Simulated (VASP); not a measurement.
# TaAs (Fm-3m) in VASP: elastic constants with PBEsol

Aim: the elastic constants of TaAs with PBEsol.

Everything below comes from runs of VASP 6.6.1. Logs are shortened: lines on timing, memory, paths and dates and some standing lists are left out, and cuts for length are marked.

## 1. The cell of the first run

Symmetry: Fm-3m, No. 225, cubic system. Conventional cell: a = 5.203 Å, b = 5.203 Å, c = 5.203 Å, α = 90.00°, β = 90.00°, γ = 90.00°. Within 3.4 Å of Ta (site symmetry m-3m) lie 6 As at 2.60 Å. Within 3.4 Å of As (site symmetry m-3m) lie 6 Ta at 2.60 Å.

## 2. Elastic constants, PBEsol

Contents of INCAR:

```
SYSTEM = TaAs
PREC     = Accurate       ! precision mode
ENCUT    = 600            ! plane-wave cutoff, eV
EDIFF    = 1E-8           ! SCF threshold, eV
ISMEAR   = 0              ! smearing method
SIGMA    = 0.05           ! smearing width, eV
LREAL    = .False.        ! projectors in reciprocal space
LASPH    = .True.         ! aspherical terms in the spheres
NELM     = 100            ! most SCF steps
ALGO     = Normal         ! electronic algorithm
ISIF     = 3              ! what is computed and relaxed
LWAVE    = .False.        ! write WAVECAR
LCHARG   = .False.        ! write CHGCAR
GGA      = PS             ! functional
IBRION   = 6              ! ionic algorithm
NFREE    = 2            
POTIM    = 0.015          ! step
NSW      = 1              ! ionic steps
```

Contents of KPOINTS:

```
regular mesh
0
Gamma
  10 10 10
  0 0 0
```

Contents of POSCAR:

```
TaAs
1.0
    0.0000000000      2.6016369085      2.6016369085
    2.6016369085      0.0000000000      2.6016369085
    2.6016369085      2.6016369085      0.0000000000
Ta As
1 1
Direct
    0.5000000000      0.5000000000      0.5000000000
    0.0000000000      0.0000000000      0.0000000000
```

Potentials or basis: VASP PAW PBE potentials, release 64 (Ta_pv, As).

On the command line:

```
$ cat potpaw_PBE.64/Ta_pv/POTCAR potpaw_PBE.64/As/POTCAR > POTCAR
$ mpirun -np 1 vasp_std > vasp.out
```

OUTCAR:

```text
SYSTEM = TaAs
   PREC = Accurate
   ENCUT = 600
   EDIFF = 1E-8
   ISMEAR = 0
   LREAL = .False.
   LASPH = .True.
   NELM = 100
   ISIF = 3
   GGA = PS
   IBRION = 6
   NFREE = 2
   POTIM = 0.015
   NSW = 1

 ion  position               nearest neighbor table
   1  0.500  0.500  0.500-   2 2.60   2 2.60   2 2.60   2 2.60   2 2.60   2 2.60
   2  0.000  0.000  0.000-   1 2.60   1 2.60   1 2.60   1 2.60   1 2.60   1 2.60

  LATTYP: Found a face centered cubic cell.
 ALAT       =     5.2032738170

  Lattice vectors:

 A1 = (   0.0000000000,   2.6016369085,   2.6016369085)
 A2 = (   2.6016369085,   0.0000000000,   2.6016369085)
 A3 = (   2.6016369085,   2.6016369085,   0.0000000000)

Analysis of symmetry for initial positions (statically):
=====================================================================
 Subroutine PRICEL returns:
 Original cell was already a primitive cell.

 Routine SETGRP: Setting up the symmetry group for a
 face centered cubic supercell.

 Subroutine GETGRP returns: Found 48 space group operations
 (whereof 48 operations were pure point group operations)
 out of a pool of 48 trial point group operations.

The static configuration has the point symmetry O_h .

Analysis of symmetry for dynamics (positions and initial velocities):
=====================================================================
 Subroutine PRICEL returns:
 Original cell was already a primitive cell.

 Routine SETGRP: Setting up the symmetry group for a
 face centered cubic supercell.

 Subroutine GETGRP returns: Found 48 space group operations
 (whereof 48 operations were pure point group operations)
 out of a pool of 48 trial point group operations.

The dynamic configuration has the point symmetry O_h .

 Subroutine INISYM returns: Found 48 space group operations
 (whereof 48 operations are pure point group operations),
 and found     1 'primitive' translations

----------------------------------------------------------------------------------------

                                     Primitive cell

  volume of cell :      35.2184

  direct lattice vectors                    reciprocal lattice vectors
     0.000000000  2.601636909  2.601636909    -0.192186695  0.192186695  0.192186695
     2.601636909  0.000000000  2.601636909     0.192186695 -0.192186695  0.192186695
     2.601636909  2.601636909  0.000000000     0.192186695  0.192186695 -0.192186695

  length of vectors
     3.679270200  3.679270200  3.679270200     0.332877121  0.332877121  0.332877121

  position of ions in fractional coordinates (direct lattice)
     0.500000000  0.500000000  0.500000000
     0.000000000  0.000000000  0.000000000

  ion indices of the primitive-cell ions
   primitive index   ion index
                 1           1
                 2           2

----------------------------------------------------------------------------------------

 KPOINTS: regular mesh

Automatic generation of k-mesh.
 Grid dimensions read from file:
 generate k-points for:   10   10   10

 Generating k-lattice:

[... 114 lines left out ...]

  FORCE on cell =-STRESS in cart. coord.  units (eV):
  Direction    XX          YY          ZZ          XY          YZ          ZX
  --------------------------------------------------------------------------------------
  -------------------------------------------------------------------------------------
  Total        0.1464306      0.1464306      0.1464306     -0.0000000      0.0000000     -0.0000000
  in kB        6.6615075      6.6615075      6.6615075     -0.0000000      0.0000000     -0.0000000
  external PRESSURE =       6.6615075 kB  Pullay stress =       0.0000000 kB
[... 89 lines left out ...]
  FREE ENERGIE OF THE ION-ELECTRON SYSTEM (eV)
  ---------------------------------------------------
  free  energy   TOTEN  =       -17.6782029830 eV

  energy  without entropy=      -17.6770103551  energy(sigma->0) =      -17.67760667

[... ionic steps 4 to 14 ...]

--------------------------------------- Ionic step       15  -------------------------------------------

 number of electron      16.0000000 magnetization

------------------------ aborting loop because EDIFF is reached ----------------------------------------
[... 67 lines left out ...]
--------------------------------------- Ionic step       17  -------------------------------------------

 number of electron      16.0000001 magnetization

 Free energy of the ion-electron system (eV)
  ---------------------------------------------------
  ext. energy  EPLUGINS =         0.00000000
  ---------------------------------------------------
  free energy    TOTEN  =       -17.69066787 eV

  energy without entropy =      -17.68949336  energy(sigma->0) =      -17.69008062

 E-fermi :   7.4132     XC(G=0): -11.9330

 val. band max:        7.3882260988   @ k =  -0.3000   0.2000   0.0000
 cond. band min:       7.4426973075   @ k =  -0.3000   0.4000   0.2000
 fundamental gap:      0.0544712087
 Fermi energy:         7.4132290866

 k-point     1 :       0.0000    0.0000    0.0000
  band No.  band energies     occupation
      1     -28.0342      2.00000
      2     -28.0341      2.00000
      3     -28.0341      2.00000
      4      -7.0737      2.00000
      5       5.7149      2.00000
      6       5.7149      2.00000
      7       5.7189      2.00000
      8       6.4873      2.00000
      9       6.5046      2.00000
     10       7.0198      2.00000
     11       7.0198      2.00000
     12       7.0339      2.00000
[... 331 lines left out ...]
 k-point    24 :       0.4000    0.3000    0.0000
  band No.  band energies     occupation
      1     -28.1398      2.00000
      2     -28.0782      2.00000
      3     -28.0740      2.00000
      4      -5.2358      2.00000
      5       1.2647      2.00000
      6       3.4486      2.00000
      7       4.3842      2.00000
      8       5.2019      2.00000
      9       7.8354      0.00000
     10       9.1341      0.00000
     11       9.5649      0.00000
     12      11.0879      0.00000

 [... further k-points ...]

------------------------ aborting loop because EDIFF is reached ----------------------------------------

  FORCE on cell =-STRESS in cart. coord.  units (eV):
  Direction    XX          YY          ZZ          XY          YZ          ZX
  --------------------------------------------------------------------------------------
  -------------------------------------------------------------------------------------
  Total        0.1617011      0.1451956      0.1451956     -0.0000000      0.0000000      0.0000000
  in kB        7.3561981      6.6053208      6.6053208     -0.0000000      0.0000000      0.0000000
  external PRESSURE =       6.8556132 kB  Pullay stress =       0.0000000 kB
[... 17 lines left out ...]
  FREE ENERGIE OF THE ION-ELECTRON SYSTEM (eV)
  ---------------------------------------------------
  free  energy   TOTEN  =       -17.6906678688 eV

  energy  without entropy=      -17.6894933612  energy(sigma->0) =      -17.69008062

 INTERNAL STRAIN TENSORS FROM STRAINED CELLS
 ============================================

 INTERNAL STRAIN TENSOR FOR ION    1 for displacements in x,y,z  (eV/Angst):
          X           Y           Z          XY          YZ          ZX
  --------------------------------------------------------------------------------
  x     0.00000     0.00000    -0.00000     0.00000     0.00000     0.00000
  y    -0.00000     0.00000     0.00000     0.00000    -0.00000     0.00000
  z    -0.00000    -0.00000    -0.00000     0.00000     0.00000     0.00000

 INTERNAL STRAIN TENSORS FROM DISPLACED ATOMS
 ============================================

 INTERNAL STRAIN TENSOR FOR ION    1 for displacements in x,y,z  (eV/Angst):
          X           Y           Z          XY          YZ          ZX
  --------------------------------------------------------------------------------
  x     0.00000     0.00000     0.00000     0.00000     0.00000     0.00000
  y     0.00000     0.00000     0.00000     0.00000     0.00000     0.00000
  z     0.00000     0.00000     0.00000     0.00000     0.00000     0.00000

 INTERNAL STRAIN TENSOR FOR ION    2 for displacements in x,y,z  (eV/Angst):
          X           Y           Z          XY          YZ          ZX
  --------------------------------------------------------------------------------
  x     0.00000     0.00000     0.00000     0.00000     0.00000     0.00000
  y     0.00000     0.00000     0.00000     0.00000     0.00000     0.00000
  z     0.00000     0.00000     0.00000     0.00000     0.00000     0.00000

 Eigenvectors and eigenvalues of the dynamical matrix
 ----------------------------------------------------

   1 f  =    5.971569 THz    37.520473 2PiTHz  199.190093 cm-1    24.696413 meV
             X         Y         Z           dx          dy          dz
      2.601637  2.601637  2.601637     0.000000    0.541239    0.000000
      0.000000  0.000000  0.000000     0.000000   -0.840869    0.000000
[... 21 lines left out ...]
   6 f/i=    0.000835 THz     0.005245 2PiTHz    0.027847 cm-1     0.003453 meV
             X         Y         Z           dx          dy          dz
      2.601637  2.601637  2.601637     0.000000    0.000000    0.840869
      0.000000  0.000000  0.000000     0.000000    0.000000    0.541239

--------------------------------------------------------------------------------------------------------

 ELASTIC MODULI CONTR FROM IONIC RELAXATION (kBar)
 Direction    XX          YY          ZZ          XY          YZ          ZX
 --------------------------------------------------------------------------------
 XX           0.0000      0.0000      0.0000      0.0000      0.0000      0.0000
 YY           0.0000      0.0000      0.0000      0.0000      0.0000      0.0000
 ZZ           0.0000      0.0000      0.0000      0.0000      0.0000      0.0000
 XY           0.0000      0.0000      0.0000      0.0000      0.0000      0.0000
 YZ           0.0000      0.0000      0.0000      0.0000      0.0000      0.0000
 ZX           0.0000      0.0000      0.0000      0.0000      0.0000      0.0000
 --------------------------------------------------------------------------------

 TOTAL ELASTIC MODULI (kBar)
 Direction    XX          YY          ZZ          XY          YZ          ZX
 --------------------------------------------------------------------------------
 XX        4189.9766    504.3358    504.3358      0.0000      0.0000      0.0000
 YY         504.3358   4189.9766    504.3358     -0.0000     -0.0000      0.0000
 ZZ         504.3358    504.3358   4189.9766      0.0000      0.0000      0.0000
 XY           0.0000     -0.0000      0.0000    308.3797      0.0000      0.0000
 YZ           0.0000     -0.0000      0.0000      0.0000    308.3797      0.0000
 ZX           0.0000      0.0000      0.0000      0.0000      0.0000    308.3797
 --------------------------------------------------------------------------------
```

Wall time 13 min (1 thread of Intel Xeon Platinum 8488C (Sapphire Rapids), shared host); peak memory 0.41 GiB.

Results:

```
Elastic constants C11, C12, C44                         : 420, 51, 31 GPa
Voigt bulk modulus                                      : 174 GPa
Highest phonon frequency at Γ, LO-TO splitting left out : 199 cm⁻¹
```

Phonon frequencies in cm⁻¹ (negative: imaginary):
```tsv
q point	frequencies
(0.000, 0.000, 0.000)	0 0 0 199 199 199
```

Elastic tensor in Voigt notation (GPa, in the Cartesian axes of the cell as first typed):
```
420  51  51   0   0   0
 51 420  51   0   0   0
 51  51 420   0   0   0
  0   0   0  31   0   0
  0   0   0   0  31   0
  0   0   0   0   0  31
```

Clamped-ion elastic tensor (GPa):
```
420  51  51   0   0   0
 51 420  51   0   0   0
 51  51 420   0   0   0
  0   0   0  31   0   0
  0   0   0   0  31   0
  0   0   0   0   0  31
```

Note on the elastic constants: the cell is under a pressure of 0.67 GPa, the mean of the first three numbers on the first "in kB" line of OUTCAR. With IBRION = 6, VASP's tables follow a convention in which the nine constants of the upper-left block (C11, C12, …, C33) lack the cell's pressure, while stability, moduli and sound speeds follow from the slopes of stress against strain, which include it. So 0.67 GPa was added to those nine, and the others, such as C44, are unchanged. That makes C11 420 GPa in place of 419, and the Voigt bulk modulus 174 GPa in place of 173. The table in the OUTCAR excerpt is as VASP printed it.

Caveat: the PAW data sets were made with another functional, which shifts forces and pressure a little; spin-orbit coupling is left out, which moves the levels of the heavy elements.

A closer look at the VASP input:

There is a warning in the output of the VASP run above:

```
Your highest band is occupied at some k-points! Unless you are
performing a calculation for an insulator or semiconductor, without
unoccupied bands, you have included TOO FEW BANDS!! Please increase
the parameter NBANDS in file INCAR to ensure that the highest band
is unoccupied at all k-points. It is always recommended to include
a few unoccupied bands to accelerate the convergence of
molecular-dynamics runs (even for insulators or semiconductors),
since the presence of unoccupied bands improves wavefunction
prediction and helps to suppress 'band-crossings'.
```

With 12 bands the highest one wasn't always empty. A run without an empty band can't tell whether further states should be occupied, and if they should, its results are off.

The run was repeated with this line in the INCAR, and nothing else changed:

```
NBANDS = 18
```

The warning no longer appears.

|  | first run | second run |
| --- | --- | --- |
| lowest mode of the calculated cell (cm⁻¹) | 0 | 0 |
| highest mode of the calculated cell (cm⁻¹) | 199 | 199 |

Here the values hardly move, which could only be known by checking.

Both runs used VASP 6.6.1, the later one in a build with local bug fixes. The second took 8.6 min on one core of an Intel Xeon 6975P-C, on a shared host.
